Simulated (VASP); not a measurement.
**NaCl (Halite): the band gap, functional by functional**

How does the band gap of NaCl (Halite) depend on the functional? The starting structure is a measured crystal structure from the Crystallography Open Database. Cell and atoms stay as given. Meshes and data sets differ where the inputs say so.

Calculated with VASP 6.6.1; Kohn-Sham DFT with plane waves and PAW; LDA, PBE, r2SCAN, TB-mBJ, HSE06, PBE0 and r2SCAN-EpsX.

## 1. The starting structure

It takes space group Fm-3m (No. 225, cubic). Conventional cell: a = 5.641 Å, b = 5.641 Å, c = 5.641 Å, α = 90.00°, β = 90.00°, γ = 90.00°. Cl has 6 Na at 2.82 Å nearest. Na has 6 Cl at 2.82 Å nearest. Farther neighbours and most contacts between anions are not listed.

## 2. Bands with LDA

LDA, the lowest rung, knows the local density alone.

File INCAR:

```
SYSTEM = NaCl
PREC = Accurate
ENCUT = 350
EDIFF = 1E-06
NELM = 100
ISMEAR = 0
SIGMA = 0.03
LREAL = .FALSE.
ALGO = Normal
GGA = CA
NBANDS = 19
LORBIT = 11
LWAVE = .FALSE.
LCHARG = .FALSE.
KPAR = 4
```

File POSCAR:

```
NaCl
1.0
    0.0000000000      2.8202800000      2.8202800000
    2.8202800000      0.0000000000      2.8202800000
    2.8202800000      2.8202800000      0.0000000000
Cl Na
1 1
Direct
    0.5000000000      0.5000000000      0.5000000000
    0.0000000000      0.0000000000      0.0000000000
```

File KPOINTS:

```
Automatic mesh
0
Gamma
6 6 6
0 0 0
```

File KPOINTS_OPT:

```
Line mode
10
Line-mode
Reciprocal
  0.00000000   0.00000000   0.00000000 GAMMA
  0.50000000   0.00000000   0.50000000 X

  0.50000000   0.00000000   0.50000000 X
  0.50000000   0.25000000   0.75000000 W

  0.50000000   0.25000000   0.75000000 W
  0.37500000   0.37500000   0.75000000 K

  0.37500000   0.37500000   0.75000000 K
  0.00000000   0.00000000   0.00000000 GAMMA

  0.00000000   0.00000000   0.00000000 GAMMA
  0.50000000   0.50000000   0.50000000 L

  0.50000000   0.50000000   0.50000000 L
  0.62500000   0.25000000   0.62500000 U

  0.62500000   0.25000000   0.62500000 U
  0.50000000   0.25000000   0.75000000 W

  0.50000000   0.25000000   0.75000000 W
  0.50000000   0.50000000   0.50000000 L

  0.50000000   0.50000000   0.50000000 L
  0.37500000   0.37500000   0.75000000 K

  0.62500000   0.25000000   0.62500000 U
  0.50000000   0.00000000   0.50000000 X
```

Potentials, in the order of the species: Cl and Na_pv (LDA family, release 64).

Launch:

```bash
mpirun -np 4 vasp_std
```

The log of the run:

```text
[banner, memory and clock lines left out]
running    4 mpi-ranks, on    1 nodes
 distrk:  each k-point on    1 cores,    4 groups
 distr:  one band on    1 cores,    1 groups

 POSCAR found type information on POSCAR ClNa
 POSCAR found :  2 types and       2 ions
 LDA part: xc-table for (Slater(with rela. corr.)+CA(PZ))
 , standard interpolation
 POSCAR, INCAR and KPOINTS ok, starting setup
 FFT: planning ... GRIDC
 FFT: planning ... GRID_SOFT
 FFT: planning ... GRID
 WAVECAR not read
 entering main loop
       N       E                     dE             d eps       ncg     rms          rms(c)
DAV:   1     0.846170936265E+02    0.84617E+02   -0.53720E+03   624   0.555E+02
DAV:   2    -0.195987969288E+01   -0.86577E+02   -0.80939E+02   684   0.182E+02
DAV:   3    -0.749343343524E+01   -0.55336E+01   -0.54995E+01   747   0.477E+01
[... 6 lines left out ...]
DAV:  10    -0.735572048110E+01    0.21424E-04   -0.14180E-04   773   0.664E-02    0.268E-02
DAV:  11    -0.735571878232E+01    0.16988E-05   -0.66560E-06   736   0.187E-02    0.339E-03
DAV:  12    -0.735571883424E+01   -0.51917E-07   -0.16029E-07   403   0.286E-03
   1 F= -.73557188E+01 E0= -.73557188E+01  d E =-.755274E-25
 Start KPOINTS_OPT (optional k-point list driver)
k-point batch [1-16\100]
       N       E                     dE             ncg
DAV:   1    -0.114394348773E+04   -0.58151E+04      624
DAV:   2    -0.257746056074E+04   -0.14335E+04      693
DAV:   3    -0.266973139833E+04   -0.92271E+02      743
DAV:   4    -0.267078606619E+04   -0.10547E+01      732
DAV:   5    -0.267080039498E+04   -0.14329E-01      735
DAV:   6    -0.267080071950E+04   -0.32452E-03      753
DAV:   7    -0.267080072854E+04   -0.90390E-05      750
DAV:   8    -0.267080072877E+04   -0.23320E-06      545
[...]
k-point batch [97-100\100]
       N       E                     dE             ncg
DAV:   1     0.459133188721E+04   -0.21892E+04      152
DAV:   2     0.423698344699E+04   -0.35435E+03      203
DAV:   3     0.421453428298E+04   -0.22449E+02      166
DAV:   4     0.421428012395E+04   -0.25416E+00      192
DAV:   5     0.421427643240E+04   -0.36915E-02      176
DAV:   6     0.421427634261E+04   -0.89793E-04      186
DAV:   7     0.421427633985E+04   -0.27581E-05      184
DAV:   8     0.421427633977E+04   -0.77313E-07      146
```

Run time: 12 s. Hardware: 4 MPI ranks of AMD EPYC 7R43, shared host; peak memory 0.41 GiB; 43 s of CPU time.

Lines that name or quote the potential files are left out of all logs, and their timing lines are given in words.

OUTCAR, selected parts (step 2):

```text
ion  position               nearest neighbor table
   1  0.500  0.500  0.500-
   2  0.000  0.000  0.000-

  LATTYP: Found a face centered cubic cell.
 ALAT       =     5.6405600000

 Subroutine GETGRP returns: Found 48 space group operations
 (whereof 48 operations were pure point group operations)

The static configuration has the point symmetry O_h .

 Found     16 irreducible k-points:

   k-points           NKPTS =     16   k-points in BZ     NKDIM =     16   number of bands    NBANDS=     19

   dimension x,y,z NGX =    24 NGY =   24 NGZ =   24
   dimension x,y,z NGXF=    48 NGYF=   48 NGZF=   48

   ENCUT  =  350.0 eV  25.72 Ry    5.07 a.u.   6.08  6.08  6.08*2*pi/ulx,y,z

   NELECT =      14.0000    total number of electrons

 k-points in reciprocal lattice and weights: Automatic mesh
   0.00000000  0.00000000  0.00000000       0.005
   0.16666667  0.00000000  0.00000000       0.037
   0.33333333  0.00000000  0.00000000       0.037
   0.50000000  0.00000000  0.00000000       0.019
   0.16666667  0.16666667  0.00000000       0.028
   0.33333333  0.16666667  0.00000000       0.111
   0.50000000  0.16666667  0.00000000       0.111
  -0.33333333  0.16666667  0.00000000       0.111
  -0.16666667  0.16666667  0.00000000       0.056
[...]
-0.33333333  0.33333333  0.16666667       0.111
  -0.33333333  0.50000000  0.16666667       0.056

 average (electrostatic) potential at core
       1 -97.6595       2 -46.1181
[... 22 lines left out ...]
      4     -13.4501      2.00000
      5      -1.5935      2.00000
      6      -1.0230      2.00000
      7      -1.0230      2.00000
      8       4.5835      0.00000
      9       9.0639      0.00000
     10      10.1770      0.00000
     11      10.1770      0.00000
     12      11.7602      0.00000
    ...

 k-point     3 :       0.3333    0.0000    0.0000
  band No.  band energies     occupation
    ...
      3     -21.7232      2.00000
      4     -13.2725      2.00000
      5      -2.5654      2.00000
      6      -1.1602      2.00000
      7      -1.1602      2.00000
      8       5.7139      0.00000
      9       8.7934      0.00000
     10       9.9638      0.00000
     11       9.9638      0.00000
     12      12.8582      0.00000
    ...

  Total       -0.7016641     -0.7016641     -0.7016641      0.0000000     -0.0000000      0.0000000
  in kB      -25.0572358    -25.0572358    -25.0572358      0.0000000     -0.0000000      0.0000000
  external PRESSURE =     -25.0572358 kB  Pullay stress =       0.0000000 kB

  energy-cutoff  :      350.00
  volume of cell :       44.86
      direct lattice vectors                 reciprocal lattice vectors
     0.000000000  2.820280000  2.820280000    -0.177287362  0.177287362  0.177287362
     2.820280000  0.000000000  2.820280000     0.177287362 -0.177287362  0.177287362
     2.820280000  2.820280000  0.000000000     0.177287362  0.177287362 -0.177287362

 POSITION                                       TOTAL-FORCE (eV/Angst)
 -----------------------------------------------------------------------------------
      2.82028      2.82028      2.82028         0.000000     -0.000000      0.000000
      0.00000      0.00000      0.00000        -0.000000      0.000000     -0.000000
 -----------------------------------------------------------------------------------
    total drift:                                0.000000     -0.000000     -0.000000

  FREE ENERGIE OF THE ION-ELECTRON SYSTEM (eV)
  ---------------------------------------------------
  free  energy   TOTEN  =        -7.3557188342 eV

  energy  without entropy=       -7.3557188342  energy(sigma->0) =       -7.35571883

 total charge
# of ion       s       p       d       tot
------------------------------------------
    1        1.584   3.542   0.000   5.125
    2        0.045   5.977   0.000   6.022
--------------------------------------------------
tot          1.629   9.518   0.000  11.147

[... 3 further parts left out ...]
```

At this level the cell is under a tension of 2.5 GPa, so at these settings it is away from equilibrium.

LDA gives a direct gap of 4.696 eV.

## 3. Bands with PBE

PBE, the usual starting point, adds the gradient of the density.

Changes to INCAR since step 2:

```diff
@@ -9,3 +9,3 @@
 ALGO = Normal
-GGA = CA
+GGA = PE
 NBANDS = 19
```

POSCAR is that of step 2.

KPOINTS is that of step 2.

KPOINTS_OPT is that of step 2.

The projector-augmented-wave data sets are Cl and Na_pv (PBE family, release 64).

Launch:

```bash
mpirun -np 4 vasp_std
```

The log of the run:

```text
[banner, memory and clock lines left out]
running    4 mpi-ranks, on    1 nodes
[...]
LDA part: xc-table for (Slater+PW92), standard interpolation
 POSCAR, INCAR and KPOINTS ok, starting setup
[...]
entering main loop
       N       E                     dE             d eps       ncg     rms          rms(c)
DAV:   1     0.867643465681E+02    0.86764E+02   -0.53911E+03   632   0.565E+02
DAV:   2    -0.102927551108E+01   -0.87794E+02   -0.81987E+02   690   0.185E+02
DAV:   3    -0.690362475386E+01   -0.58743E+01   -0.58364E+01   736   0.494E+01
DAV:   4    -0.697253483617E+01   -0.68910E-01   -0.68874E-01   759   0.546E+00
[...]
DAV:   9    -0.677526242325E+01    0.22685E-03   -0.30189E-04   702   0.965E-02    0.185E-01
DAV:  10    -0.677534703652E+01   -0.84613E-04   -0.18328E-04   668   0.819E-02    0.293E-02
DAV:  11    -0.677534786103E+01   -0.82450E-06   -0.50725E-06   769   0.172E-02
   1 F= -.67753479E+01 E0= -.67753479E+01  d E =-.600065E-36
 Start KPOINTS_OPT (optional k-point list driver)
k-point batch [1-16\100]
       N       E                     dE             ncg
DAV:   1    -0.110289319171E+04   -0.57740E+04      640
DAV:   2    -0.252994794777E+04   -0.14271E+04      723
DAV:   3    -0.262397349776E+04   -0.94026E+02      737
DAV:   4    -0.262508499929E+04   -0.11115E+01      751
DAV:   5    -0.262510152316E+04   -0.16524E-01      730
DAV:   6    -0.262510192376E+04   -0.40060E-03      753
DAV:   7    -0.262510193574E+04   -0.11981E-04      738
DAV:   8    -0.262510193607E+04   -0.32954E-06      564
[...]
k-point batch [97-100\100]
       N       E                     dE             ncg
DAV:   1     0.459010529889E+04   -0.21904E+04      160
DAV:   2     0.424809529891E+04   -0.34201E+03      203
DAV:   3     0.422618233152E+04   -0.21913E+02      166
DAV:   4     0.422592754806E+04   -0.25478E+00      184
DAV:   5     0.422592350215E+04   -0.40459E-02      189
DAV:   6     0.422592339735E+04   -0.10479E-03      189
DAV:   7     0.422592339394E+04   -0.34113E-05      189
DAV:   8     0.422592339384E+04   -0.10227E-06      117
```

Run time: 9.8 s. Hardware: 4 MPI ranks; peak memory 0.4 GiB.

OUTCAR, selected parts (step 3):

```text
  Total        0.1921104      0.1921104      0.1921104      0.0000000     -0.0000000      0.0000000
  in kB        6.8604835      6.8604835      6.8604835      0.0000000     -0.0000000      0.0000000
  external PRESSURE =       6.8604835 kB  Pullay stress =       0.0000000 kB

 POSITION                                       TOTAL-FORCE (eV/Angst)
 -----------------------------------------------------------------------------------
      2.82028      2.82028      2.82028        -0.000000      0.000000      0.000000
      0.00000      0.00000      0.00000         0.000000     -0.000000     -0.000000
 -----------------------------------------------------------------------------------
    total drift:                                0.000000     -0.000000     -0.000000

  FREE ENERGIE OF THE ION-ELECTRON SYSTEM (eV)
  ---------------------------------------------------
  free  energy   TOTEN  =        -6.7753478610 eV

  energy  without entropy=       -6.7753478610  energy(sigma->0) =       -6.77534786

[... 2 parts as in an earlier step ...]

[... 1 further part left out ...]
[key lines of the parts left out:]
E-fermi :  -0.4717
```

PBE gives a direct gap of 5.100 eV. The least gap is +0.404 eV from that of LDA.

## 4. Bands with r2SCAN

r2SCAN adds the kinetic-energy density, costs more than a GGA and is run with LASPH.

Changes to INCAR since step 3:

```diff
@@ -9,3 +9,4 @@
 ALGO = Normal
-GGA = PE
+METAGGA = R2SCAN
+LASPH = .TRUE.
 NBANDS = 19
```

POSCAR is that of step 3.

KPOINTS is that of step 3.

KPOINTS_OPT is that of step 3.

Launch:

```bash
mpirun -np 4 vasp_std
```

The log of the run:

```text
[banner, memory and clock lines left out]
running    4 mpi-ranks, on    1 nodes
[...]
|                                                                             |
|               ----> ADVICE to this user running VASP <----                  |
|                                                                             |
|     You enforced a specific xc type in the INCAR file but a different       |
|     [... a line on the potential file left out ...]
|     I HOPE YOU KNOW WHAT YOU ARE DOING!                                     |
|                                                                             |

 LDA part: xc-table for (None), standard interpolation
 POSCAR, INCAR and KPOINTS ok, starting setup
[...]
entering main loop
       N       E                     dE             d eps       ncg     rms          rms(c)
DAV:   1     0.808822148442E+02    0.80882E+02   -0.55084E+03   632   0.579E+02
DAV:   2    -0.990002256885E+01   -0.90782E+02   -0.84749E+02   690   0.191E+02
[...]
DAV:  16    -0.137851349670E+02    0.11643E-05   -0.29315E-09   343   0.392E-04    0.245E-04
DAV:  17    -0.137851346840E+02    0.28292E-06   -0.88085E-10   331   0.187E-04
   1 F= -.13785135E+02 E0= -.13785135E+02  d E =-.470793E-29
 Start KPOINTS_OPT (optional k-point list driver)
k-point batch [1-16\100]
       N       E                     dE             ncg
DAV:   1    -0.118442604257E+04   -0.58556E+04      632
DAV:   2    -0.270850356566E+04   -0.15241E+04      704
DAV:   3    -0.280680536295E+04   -0.98302E+02      732
DAV:   4    -0.280801571449E+04   -0.12104E+01      754
DAV:   5    -0.280803433365E+04   -0.18619E-01      735
DAV:   6    -0.280803481175E+04   -0.47810E-03      748
DAV:   7    -0.280803482683E+04   -0.15086E-04      762
DAV:   8    -0.280803482727E+04   -0.43363E-06      546
[...]
k-point batch [97-100\100]
       N       E                     dE             ncg
DAV:   1     0.458451403139E+04   -0.21960E+04      152
DAV:   2     0.420485616169E+04   -0.37966E+03      203
DAV:   3     0.418035114996E+04   -0.24505E+02      169
DAV:   4     0.418005114110E+04   -0.30001E+00      184
DAV:   5     0.418004614725E+04   -0.49938E-02      184
DAV:   6     0.418004600458E+04   -0.14267E-03      197
DAV:   7     0.418004599954E+04   -0.50428E-05      184
DAV:   8     0.418004599937E+04   -0.16875E-06      143
```

Elapsed: 44 s, on 4 MPI ranks; peak memory 0.44 GiB; 2.9 min of CPU time.

Parts of OUTCAR (step 4):

```text
  Total       -0.2245373     -0.2245373     -0.2245373      0.0000000      0.0000000     -0.0000000
  in kB       -8.0184850     -8.0184850     -8.0184850      0.0000000      0.0000000     -0.0000000
  external PRESSURE =      -8.0184850 kB  Pullay stress =       0.0000000 kB

 POSITION                                       TOTAL-FORCE (eV/Angst)
 -----------------------------------------------------------------------------------
      2.82028      2.82028      2.82028         0.000000      0.000000     -0.000000
      0.00000      0.00000      0.00000         0.000000     -0.000000      0.000000
 -----------------------------------------------------------------------------------
    total drift:                                0.000000     -0.000000     -0.000000

  FREE ENERGIE OF THE ION-ELECTRON SYSTEM (eV)
  ---------------------------------------------------
  free  energy   TOTEN  =       -13.7851346840 eV

  energy  without entropy=      -13.7851346840  energy(sigma->0) =      -13.78513468

[... 2 parts as in an earlier step ...]

[... 1 further part left out ...]
[key lines of the parts left out:]
E-fermi :  -0.9326
```

r2SCAN gives a direct gap of 5.919 eV. The least gap is +1.224 eV from that of LDA.

## 5. Bands with TB-mBJ

TB-mBJ is a local potential fitted to gaps: it costs far less than a hybrid but gives no energy. Its energies, forces and stress mean nothing.

Changes to INCAR since step 4:

```diff
@@ -4,3 +4,3 @@
 EDIFF = 1E-06
-NELM = 100
+NELM = 150
 ISMEAR = 0
@@ -9,3 +9,3 @@
 ALGO = Normal
-METAGGA = R2SCAN
+METAGGA = MBJ
 LASPH = .TRUE.
```

POSCAR is that of step 4.

KPOINTS is that of step 4.

KPOINTS_OPT is that of step 4.

Launch:

```bash
mpirun -np 4 vasp_std
```

The log of the run:

```text
[banner, memory and clock lines left out]
running    4 mpi-ranks, on    1 nodes
[...]
[... a notice as in an earlier step ...]

 LDA part: xc-table for (None), standard interpolation
 POSCAR, INCAR and KPOINTS ok, starting setup
[...]
entering main loop
       N       E                     dE             d eps       ncg     rms          rms(c)
DAV:   1     0.147905291282E+03    0.14791E+03   -0.52819E+03   632   0.558E+02
DAV:   2     0.591286967018E+02   -0.88777E+02   -0.82691E+02   690   0.184E+02
DAV:   3     0.534216910571E+02   -0.57070E+01   -0.56722E+01   744   0.480E+01
DAV:   4     0.533584438698E+02   -0.63247E-01   -0.63214E-01   759   0.516E+00
[...]
DAV:   8     0.521560749070E+02   -0.63849E+00   -0.14919E+00   637   0.572E+00    0.131E+01
DAV:   9     0.531673947506E+02    0.10113E+01   -0.11843E+00   644   0.555E+00    0.887E+00
DAV:  10     0.563626544071E+02    0.31953E+01   -0.66063E+00   623   0.119E+01    0.164E+01
[... 130 further cycles ...]
[...]
|     density mixing parameters otherwise.                                    |
|                                                                             |

   1 F= 0.17545818E+03 E0= 0.17545904E+03  d E =-.171609E-02
 Start KPOINTS_OPT (optional k-point list driver)
k-point batch [1-16\100]
       N       E                     dE             ncg
DAV:   1    -0.124767390496E+06   -0.12944E+06      906
DAV:   2    -0.138857586545E+06   -0.14090E+05      960
DAV:   3    -0.139742780537E+06   -0.88519E+03     1112
DAV:   4    -0.139778448808E+06   -0.35668E+02     1032
[...]
DAV:  14    -0.139784966295E+06   -0.46670E-05      861
DAV:  15    -0.139784966297E+06   -0.24204E-05      866
DAV:  16    -0.139784966297E+06   -0.16374E-06      837
[...]
k-point batch [97-100\100]
       N       E                     dE             ncg
DAV:   1    -0.261602572986E+05   -0.32941E+05      220
DAV:   2    -0.300513089047E+05   -0.38911E+04      240
DAV:   3    -0.303290348192E+05   -0.27773E+03      280
DAV:   4    -0.303385009034E+05   -0.94661E+01      256
[...]
DAV:   9    -0.303394656170E+05   -0.59458E-04      304
DAV:  10    -0.303394656230E+05   -0.60291E-05      280
DAV:  11    -0.303394656239E+05   -0.87719E-06      258
```

Run time: 89 s. Hardware: 4 MPI ranks; peak memory 0.44 GiB.

OUTCAR, selected parts (step 5):

```text
  Total      243.2933502    243.2933502    243.2933502     -0.0000000     -0.0000000     -0.0000000
  in kB     8688.2866816   8688.2866816   8688.2866816     -0.0000000     -0.0000000     -0.0000000
  external PRESSURE =    8688.2866816 kB  Pullay stress =       0.0000000 kB

 POSITION                                       TOTAL-FORCE (eV/Angst)
 -----------------------------------------------------------------------------------
      2.82028      2.82028      2.82028         0.000000     -0.000000      0.000000
      0.00000      0.00000      0.00000        -0.000000      0.000000      0.000000
 -----------------------------------------------------------------------------------
    total drift:                               -0.000000      0.000000      0.000000

  FREE ENERGIE OF THE ION-ELECTRON SYSTEM (eV)
  ---------------------------------------------------
  free  energy   TOTEN  =       175.4581815877 eV

  energy  without entropy=      175.4598976818  energy(sigma->0) =      175.45903963

[... 2 parts as in an earlier step ...]

[... 1 further part left out ...]
[key lines of the parts left out:]
E-fermi :  21.4171
```

The log as kept lacks single lines of electronic cycles.

The electronic loop didn't reach EDIFF within its 150 cycles (NELM).

## Mending the failed run

The band run in step 5 didn't reach self-consistency in the 150 steps that NELM allowed. Late in its longest cycle it stood at:

```text
DAV: 148     0.537676710495E+03    0.37370E+03   -0.23319E+03  1000   0.612E+02    0.844E+02
DAV: 149     0.168860518598E+03   -0.36882E+03   -0.25220E+03   988   0.421E+02    0.891E+02
DAV: 150     0.175458181588E+03    0.65977E+01   -0.57258E+02   664   0.117E+03
```

VASP says so:

```text
|     The electronic self-consistency was not achieved in the given           |
|     number of steps (NELM). The forces and other quantities evaluated       |
|     might not be reliable so examine the results carefully. If you find     |
|     spurious results, we suggest increasing NELM, if you were close to      |
|     convergence or switching to a different ALGO or adjusting the           |
|     density mixing parameters otherwise.                                    |
```

The first run and the new tries:

| run | outcome | wall time |
| --- | --- | --- |
| first run | not converged after 150 cycles | 89 s |
| the same settings | stopped with an error | 16 s |
| gentler mixing of the density and more electronic steps | stopped with an error | 17 s |
| the data sets Cl_GW + Na_sv_GW at 520 eV and more electronic steps | converged after 93 cycles | 46 s |

The first run was on 4 MPI ranks of AMD EPYC 7R43 (Zen 3), shared host. The new runs used another build of VASP 6.6.1, on 4 MPI ranks of AMD EPYC (Zen 4) in a virtual machine, shared host. The input that worked differs from the first in these lines:

```diff
-ENCUT = 350
+ENCUT = 520
-NELM = 150
+NELM = 300
-NBANDS = 19
```

Started by `mpirun -np 4 vasp_std`, it ends with:

```text
DAV:  91     0.537992085431E+02    0.50675E-05   -0.18409E-11   192   0.741E-05    0.665E-06
DAV:  92     0.537992181704E+02    0.96273E-05   -0.31251E-11   192   0.626E-05    0.203E-06
DAV:  93     0.537992180268E+02   -0.14352E-06   -0.12168E-11   192   0.586E-05
   1 F= 0.53799218E+02 E0= 0.53799218E+02  d E =-.220164E-13
```

Among its results: gap 8.132 eV. The run that converged has the data sets Cl_GW and Na_sv_GW in place of Cl and Na_pv. Gentler mixing on the first data sets didn't help. The new run's energies have another zero than those of runs on the first data sets.

[end of part 1 of 2]

[Lines on the potential files, build, host, timing and source positions are cut from VASP's logs without a mark.]

[Logs are printed without paths, hosts, clocks, repeated set-up lines and the standing remarks that a program may print on its own settings, such as how far it seeks lower states.]

[Hosts, paths, dates, database ids (printed as entryN), source tags and the programs' standing remarks are cut or masked in the printed files.]
